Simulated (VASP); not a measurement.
MgO:

```
Mg O
1.0
     0.00000    2.30604    2.30604
     2.30604    0.00000    2.30604
     2.30604    2.30604    0.00000
Mg O
1 1
Direct
  0.00000 0.00000 0.00000
  0.25000 0.25000 0.25000
```

| Quantity | Value |
| --- | --- |
| Program | VASP 6.6.1 |
| Task | relaxation of cell and atoms |
| Functional | LDA |
| Potentials or basis | VASP PAW LDA potentials, release 64 (Mg_sv, O) |
| Cutoff | 600 eV |
| k mesh | 8 × 8 × 8 |
| Occupations | fermi-dirac, width 0.02 eV |
| Spin | no spin polarisation |

At the start: pressure -6.9 GPa; volume 12.26 Å³/atom.

Task: Where does the relaxation end?

Result: Over 3 steps the energy falls by 16.3 meV/atom and the volume is 11.54 Å³/atom (-5.9 %); space group F-43m (No. 216, to 0.05 Å).

The path:
```csv
step,energy change (eV),largest force (eV/Å),pressure (GPa),volume (Å³)
1,0.0000,0.0000,-6.87,24.53
2,-0.0301,0.0000,2.17,22.71
3,-0.0326,0.0000,0.01,23.08
```

Final structure:
```xyz
2
Lattice="0.0000 2.2598 2.2598 2.2598 0.0000 2.2598 2.2598 2.2598 0.0000" Properties=species:S:1:pos:R:3 pbc="T T T"
Mg    0.0000    0.0000    0.0000
O     1.1299    1.1299    1.1299
```

Caveat: the cutoff is under 1.25 times the usual one of these potentials, so pressure, stress and relaxed cells hold a basis-set (Pulay) error.

A second look at the settings:

A setting needs another look in the VASP run above. ENCUT = 600 eV leaves little margin over the default cutoff (ENMAX) of the Mg_sv potential. An incomplete basis shows most in the stress, where it acts as a false pressure (Pulay stress), and so also in a relaxed cell. The usual choice for stresses is about 1.3 times the largest ENMAX.

So the calculation was run again with this line in the INCAR, and nothing else changed:

```
ENCUT = 650
```

|  | first run | second run |
| --- | --- | --- |
| relaxed volume per atom (Å³) | 11.54 | 11.52 |

Here the values hardly move, which could only be known by checking.

Both runs used VASP 6.6.1, the later one in a build with local bug fixes that don't change this comparison. The second took 14 s on one core of an Intel Xeon 6975P-C, on a shared host.

The run was started with:

```sh
cat potpaw_LDA.64/Mg_sv/POTCAR potpaw_LDA.64/O/POTCAR > POTCAR
mpirun -np 1 vasp_std > vasp.out
```
